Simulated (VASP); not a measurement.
MgO:

```
Mg O
1.0
     2.12118    2.12118    0.00000
    -2.12118    2.12118    0.00000
     0.00000    2.12118    2.05623
Mg O
1 1
Cartesian
  0.0000 0.0000 0.0000
  0.0000 2.1212 0.0000
```

This cell differs from its parent crystal: in-plane strain +0.02, then relaxed in part.

Base run:

| Property | Result |
| --- | --- |
| Program | VASP 6.6.1 |
| Functional | LDA |
| Potentials or basis | VASP PAW LDA potentials, release 64 (Mg, O) |
| Cutoff | 520 eV |
| k mesh | 10 × 10 × 10 |
| Occupations | gaussian, width 0.01 eV |
| Spin | no spin polarisation |

Its results: band gap on the k mesh 4.72 eV, direct; pressure -5.9 GPa.

Task: The run is repeated on the same cell with these changes: potentials or basis from VASP PAW LDA potentials, release 64 (Mg, O) to VASP PAW LDA potentials, release 64 (Mg_sv, O); cutoff from 520 eV to 600 eV; further incar settings from ALGO = Normal; EDIFF = 1e-06; NBANDS = 11 to ALGO = Normal; EDIFF = 1e-06; NBANDS = 15; valence electrons from 8 to 16. What comes out?

Result: Band gap on the k mesh 4.74 eV, direct; pressure -4.0 GPa.

Caveats: the cutoff is under 1.25 times the usual one of these potentials, so pressure, stress and relaxed cells hold a basis-set (Pulay) error (some runs).


Refining the calculation:

There is a fault in the input of one of the VASP runs behind these results (MgO, LDA, 10×10×10 mesh, Mg_sv). ENCUT = 600 eV leaves little margin over the default cutoff (ENMAX) of the Mg_sv potential. An incomplete basis shows most in the stress, where it acts as a false pressure (Pulay stress), and so also in a relaxed cell. The usual choice for stresses is about 1.3 times the largest ENMAX.

So the calculation was run again with this line in the INCAR, all else as before:

```
ENCUT = 650
```

|  | first run | second run |
| --- | --- | --- |
| pressure (GPa) | -3.98 | -4.36 |
| gap on the k mesh (eV) | 4.74 | 4.74 |

With the change the pressure falls by 0.38 GPa. As far as this setting goes, the second run's values are the better ones. The other settings and the input cell are as before, and weren't tested.

Both runs used VASP 6.6.1, the later one in a build with local bug fixes that don't change this comparison. The second took 17 s on one core of an Intel Xeon 6975P-C, on a shared host.

Launch command of the runs: `mpirun -np 1 vasp_std > vasp.out`
